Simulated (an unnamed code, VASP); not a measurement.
# Ba3Sn: VASP beside the unnamed code, part 2 of 2

One calculation is typed for both programs; each brings its own data sets. How far apart do they land? The cell is invented: Sites of the Ca3Sn structure (space group 221) filled with other elements, volume scaled by an estimate. It may not be a known or stable phase.  Valence electrons are named where the data sets of a main pair hold unlike numbers.

VASP 6.6.1 and the unnamed code.

So far: The starting structure; VASP: relaxation of cell and atoms, PBE.

## 3. The unnamed code: relaxation of cell and atoms, PBE

Level of this step: the unnamed code beside VASP: Kohn-Sham DFT, plane waves, PBE (unnamed code).

The unnamed code runs on its default PAW (the set named soft_2) files.

The same cell, functional, mesh and smearing now go to the unnamed code, which takes its cutoff from its data sets.

Input file input.yaml:

```yaml
crystal:
  lattice:
    - [5.634081, 0.0, 0.0]
    - [0.0, 5.634081, 0.0]
    - [0.0, 0.0, 5.634081]
  atoms:
    - { symbol: Ba, position: [0.0, 0.5, 0.5] }
    - { symbol: Ba, position: [0.5, 0.0, 0.5] }
    - { symbol: Ba, position: [0.5, 0.5, 0.0] }
    - { symbol: Sn, position: [0.0, 0.0, 0.0] }
hamiltonian:
  xc: pbe
  pseudopotentials: { kind: paw }
kpoints:
  mp_grid: { grid: [4, 4, 4] }
scf:
  occupations: { method: fermi_dirac, width: 0.05 }
relax:
  f_tol: 0.01
  max_steps: 60
  cell: { stress_tol: 0.05 }
output:
  forces: true
  stress: true
```

The run is started by

```console
$ dft run input.yaml --threads 4 --pin off --max-ram 9216MiB --backend cpu --events-out ev --progress --plain --runs-dir out
```

Numbers of over 12 decimals in the logs are rounded to 6 here.

The log of the run:

```text
Engine: dft, x86_64-unknown-linux-gnu
Pseudopotentials: kind: paw
Pseudopotential: Ba, paw, valence charge 10, recommended cutoff 420 eV (normal), Ba.paw
Pseudopotential: Sn, paw, valence charge 14, recommended cutoff 420 eV (normal), Sn.paw
Functional definition: PBE
  parameter kappa = 0.804
  parameter beta = 0.066725
  exchange = pbe_x(kappa = kappa, mu = beta*pi^2/3)
  correlation = pbe_c(beta = beta)
Crystal: 4 atoms, lattice volume = 178.842 Å³
Basis set: ecut = 420 eV, 3431 PW (Γ), exchange–correlation on 80×80×80 points (8 copies of the dense FFT grid, shifted against one another)
Bands: 27, of which v1, the nominal top of the filled ones, is band 22 counted from 1 (21 counted from 0)
Symmetry: 48 space group operations
Space group: Pm-3m (ITA 221), of the structure as read, at distance tolerance 5.6e-5 Å
k-points: 10 of 64
Non-local potential: Ba, projectors of the file, l = 0: 3, l = 1: 2, l = 2: 2, l = 3: 2
Non-local potential: Sn, projectors of the file, l = 0: 2, l = 1: 2, l = 2: 2, l = 3: 2
PAW form: soft (Blöchl's): semilocal exchange-correlation on the pseudo side does not see the compensation charge
PAW one-centre angular grid: Ba, 194 points (default); XC on 64 Gauss nodes
PAW one-centre angular grid: Sn, 590 points (default); XC on 64 Gauss nodes
Initial density: superposition of atomic densities (neutral atoms: chi_scale 0, normalization atom), corrected by the library's trained network
Initial wavefunctions: pseudopotential atomic-orbital guess
Functional: x = pbe(κ = 0.804, μ = 0.219515), c = pbe(β = 0.066725)
SCF iter   1: F=—  HF=-23874.266554 eV  |F-HF|=—  |Δ(HF+E_count)|=         —  Δρ=1.06e-3  dr2=3.54e-3  ethr=1.77e-3  ⟨swp⟩=11.9  Hψ=3466  notcnv=0  defer=1
automatic band count: the SCF goes on with 32 bands, as 27 were too few: the levels above may hold too much charge
preconditioner: auto → Resta (q_TF=auto, 2.160 Å⁻¹)  ε∞=2.6  [insulator: Δε(μ)=0.156 eV  Ē_g=11.570 eV  σ=0.050 eV  W_gap=0.50  n_scr=26 (ndim 8)  ℏωp=14.7 eV  f_vac=0.000  D(μ)=1.09/eV (n_scr^D=0)  ε∞_Penn≈2.6]
SCF iter   2: F=—  HF=-23874.267053 eV  |F-HF|=—  |Δ(HF+E_count)|=   4.99e-4  Δρ=6.20e-4  dr2=1.01e-3  ethr=8.05e-6  ⟨swp⟩=3.1  Hψ=630  notcnv=0  defer=5
preconditioner: auto → Kerker (q_TF=auto, 2.160 Å⁻¹)  [metal: Δε(μ)=0.147 eV  Ē_g=11.572 eV  σ=0.050 eV  W_gap=0.49  n_scr=26 (ndim 8)  ℏωp=14.7 eV  f_vac=0.000  D(μ)=1.13/eV (n_scr^D=0)]
SCF iter   3: F=—  HF=-23874.267180 eV  |F-HF|=—  |Δ(HF+E_count)|=   1.26e-4  Δρ=1.64e-4  dr2=1.26e-4  ethr=2.30e-6  ⟨swp⟩=2.0  Hψ=337  notcnv=0  defer=5
SCF iter   4: F=—  HF=-23874.267171 eV  |F-HF|=—  |Δ(HF+E_count)|=   8.79e-6  Δρ=5.17e-5  dr2=1.24e-5  ethr=2.86e-7  ⟨swp⟩=2.1  Hψ=371  notcnv=0  defer=5
SCF iter   5: F=—  HF=-23874.267185 eV  |F-HF|=—  |Δ(HF+E_count)|=   1.41e-5  Δρ=1.89e-5  dr2=1.58e-6  ethr=2.83e-8  ⟨swp⟩=2.3  Hψ=475  notcnv=0  defer=5
SCF iter   6: F=—  HF=-23874.267185 eV  |F-HF|=—  |Δ(HF+E_count)|=   7.76e-8  Δρ=7.96e-6  dr2=5.61e-7  ethr=3.59e-9  ⟨swp⟩=2.1  Hψ=444  notcnv=0  defer=5
SCF iter   7: F=-23874.267185 eV  HF=-23874.267185 eV  |F-HF|=1.26e-8  |Δ(HF+E_count)|=   1.19e-7  Δρ=1.86e-6  dr2=2.19e-8  ethr=2.27e-10  ⟨swp⟩=3.3  Hψ=1200  notcnv=0
SCF 1 converged in 7 iterations: F = -23874.267185 eV  dr2 = 2.19e-8
  greatest PAW one-centre occupation: 0.990 electrons in one spin orbital (limit 2), on the Sn atom at site 3 (counted from 0), in its partial waves of l = 2
relax step   1: F+E_penalty+E_count = -23874.26718475 eV  Δ(F+E_penalty+E_count) = +0.000e0 eV  max|allowed force component| = 7.527e-30 eV/Å  Δτ_max = 0.0000 Å  P = -0.422 GPa  Ω = 178.842 Å³  (7 SCF iters, dr2 threshold 1.00e-7 eV, accepted)
[...]
relax step   2: F+E_penalty+E_count = -23874.27173841 eV  Δ(F+E_penalty+E_count) = -4.554e-3 eV  max|allowed force component| = 2.424e-30 eV/Å  Δτ_max = 0.0000 Å  P = -0.206 GPa  Ω = 176.562 Å³  energy of the carried Pulay correction = +6.120e-5 eV  (4 SCF iters, dr2 threshold 4.00e-7 eV, accepted)
[...]
relax step   3: F+E_penalty+E_count = -23874.27312770 eV  Δ(F+E_penalty+E_count) = -1.389e-3 eV  max|allowed force component| = 1.471e-30 eV/Å  Δτ_max = 0.0000 Å  P = +0.008 GPa  Ω = 174.437 Å³  energy of the carried Pulay correction = +1.190e-4 eV  (5 SCF iters, dr2 threshold 1.06e-7 eV, accepted)
[...]
relax step   4: F+E_penalty+E_count = -23874.27300936 eV  Δ(F+E_penalty+E_count) = +1.183e-4 eV  max|allowed force component| = 1.660e-30 eV/Å  Δτ_max = 0.0000 Å  P = +0.008 GPa  Ω = 174.437 Å³  stress off target by 7.87e-3 GPa  SCF on the basis re-selected at this cell (its energy is not comparable with the rows above)  (5 SCF iters)
basis re-selected at this cell: Δ(F+E_penalty+E_count) = +1.183e-4 eV, ΔP = -0.000 GPa vs the last step (what re-selecting the basis moved, of the pressure what is left beyond the Pulay correction that the steps carried, after the strain that the cell walked since its last selection, with what the two solves' SCF thresholds leave and, on support functions, any second-order correction that the steps lacked; it is no m [...]
SCF converged after 5 iterations
Free energy (F): -23874.273009 eV
Harris-Foulkes:  -23874.273009 eV  (|F-HF|=0.00e0)
Internal energy: -23874.260899 eV  (E = F + TS)
E sigma→0 (E₀):  -23874.266954 eV
Entropy (-TS):   -0.012110 eV (-3.028 meV/atom)
Fermi energy:    8.281779 eV
--- Per-component energies (eV) ---
  E_band       = -282.272831
  E_kinetic    = 690.944076
  E_local      = -2073.291813  (includes V_loc(G=0)·N_el)
  E_nonlocal   = 139.431210
  E_hartree    = 963.502286
  E_xc         = -885.011304
  E_vxc        = -501.005436  (∫ρ·V_xc dr)
  E_paw        = -19815.531121  (= ΣΔE_a)
  E_vpaw       = -465.355425  (= ΣTr[D̂ρ^β])
  E_aug_tail   = -0.000006  (compensation charges beyond the density's cutoff)
  E_ewald      = -2894.304226
  E_smearing   = -0.012110  (= −TS)
  E_closure    = -0.000000  (closes the sum)
  Σ components = -23874.273009   (vs F -23874.273009, Δ=0.00e0)
--- Forces (eV/Å), atoms counted from 1 ---
  atom   1  Ba     0.00000000    -0.00000000     0.00000000
  atom   2  Ba    -0.00000000     0.00000000    -0.00000000
  atom   3  Ba     0.00000000    -0.00000000    -0.00000000
  atom   4  Sn    -0.00000000    -0.00000000    -0.00000000
  max |Σ_I F_I| component: 1.31e-30 eV/Å
--- Stress (GPa, compression-positive) ---
        0.007869      -0.000000       0.000000
       -0.000000       0.007869       0.000000
        0.000000       0.000000       0.007869
  P = ⅓ Tr σ = 0.0079 GPa (0.079 kbar)
--- Relaxed structure (3 steps of the walk, 3 accepted, 1 SCFs on fresh bases) ---
  F+E_penalty+E_count = -23874.27300936 eV   max|allowed force component| = 1.660e-30 eV/Å   (the final SCF, on the basis selected at the relaxed cell)
  cell:  # Å, volume = 174.4367 Å³
    - [5.587437, 0, 0]
    - [0, 5.587437, 0.0]
    - [0, 0.0, 5.587437]
  atoms:
    - { symbol: Ba, position: [0, 0.5, 0.5] }
    - { symbol: Ba, position: [0.5, 0, 0.5] }
    - { symbol: Ba, position: [0.5, 0.5, 0] }
    - { symbol: Sn, position: [0, 0, 0] }
```

Elapsed: 2.9 s, on 4 threads of Intel Xeon 6975P-C (Granite Rapids), shared host; peak memory 0.54 GiB; 9.2 s of CPU time.

## 4. Comparison

Known differences besides the potentials themselves: both relaxations stop at a tolerance, which leaves soft axes loose, and VASP keeps its plane-wave basis; the cutoff is 420 eV in the unnamed code and 400 eV in VASP; VASP leaves aspherical gradient terms in its spheres out (LASPH is not set), the unnamed code keeps them; the unnamed code adds a Pulay correction to the stress that steers its cell, VASP none. Total energies have different zeros and are not compared.

Compared:

```tsv
quantity	unnamed code	VASP	difference
volume (Å³)	174.44	176.86	-1.37 %
edge a after relaxation, in the typed setting (Å)	5.587	5.613	-0.46 %
```

The walks stopped with 0.01 GPa left in the unnamed code and -0.01 GPa in VASP; each walk ends within a tolerance, so the volume difference is uncertain by about these residues over the bulk modulus, most in soft cells.

A further unnamed-code single point at VASP's end cell gives -0.24 GPa where VASP has -0.01 GPa.

## 5. Summary of results

| Quantity | Value |
| --- | --- |
| difference in volume (relaxation of cell and atoms, PBE) | -1.4 % |

The difference in volume is -1.4 % (relaxation of cell and atoms, PBE), beyond the 1.2 % picked in this series as the mark of a large difference, as far as the stopping tolerances let one tell. A pressure difference of -0.23 GPa at VASP's end cell goes with -1.4 % of volume, which implies a bulk modulus near 17 GPa: the cell is soft, so a small pressure moves it far. How closely two codes agree says nothing of how well the functional describes the real material.

## Rerun: too few bands

The run discussed here is from an earlier part, so its input isn't shown above.

The log of VASP's cell relaxation of Ba3Sn at PBE has this warning:

```text
 -----------------------------------------------------------------------------
|                                                                             |
|               ----> ADVICE to this user running VASP <----                  |
|                                                                             |
|     Your highest band is occupied at some k-points! Unless you are          |
|     performing a calculation for an insulator or semiconductor, without     |
|     unoccupied bands, you have included TOO FEW BANDS!! Please increase     |
|     the parameter NBANDS in file INCAR to ensure that the highest band      |
|     is unoccupied at all k-points. It is always recommended to include      |
|     a few unoccupied bands to accelerate the convergence of                 |
|     molecular-dynamics runs (even for insulators or semiconductors),        |
|     since the presence of unoccupied bands improves wavefunction            |
|     prediction and helps to suppress 'band-crossings'.                      |
|                                                                             |
 -----------------------------------------------------------------------------
```

With 26 bands, the top one holds electrons at some k points. With no empty band above it, the run can't tell whether further states should hold some too. If they should, the Fermi level and all that follows from it are off.

The rerun has more bands. Changes to INCAR:

```diff
+NBANDS = 48
```

The runs of the test:

| run | bands | volume (Å³/atom) | lattice constant a (Å) |
| --- | --- | --- | --- |
| first run | 26 | 44.215 | 5.613 |
| the same again | 26 | 44.215 | 5.613 |
| test | 40 | 44.210 | 5.613 |
| rerun | 48 | 44.210 | 5.613 |

The last two rows agree within 0.001 Å³/atom and 0.001 Å, so these results are converged in this setting to about that. The warning on the bands is gone from the rerun's log. The first run was on 2 MPI ranks of AMD EPYC 7R43 (Zen 3), shared host. The new runs used another build of VASP 6.6.1, on 2 MPI ranks of AMD EPYC (Zen 4) in a virtual machine, shared host.

The volume goes from 44.215 to 44.210 Å³/atom (0.0 %). The other numbers above are still those of the first settings.

Beside the unnamed code, whose run is unchanged (differences are the unnamed code less VASP):

| quantity | unnamed code | VASP, first | VASP, rerun | difference, first | difference, rerun |
| --- | --- | --- | --- | --- | --- |
| volume (Å³/atom), the unnamed code on PAW | 43.609 | 44.215 | 44.210 | -0.606 | -0.601 |

[Lines on the potential files, build, host, timing and source positions are cut from VASP's logs without a mark.]

[Logs are printed without paths, hosts, clocks, repeated set-up lines and the standing remarks that a program may print on its own settings, such as how far it seeks lower states.]

[Hosts, paths, dates, database ids (printed as entryN), source tags and the programs' standing remarks are cut or masked in the printed files.]

[VASP runs that did not converge can be left out without a line of their own.]
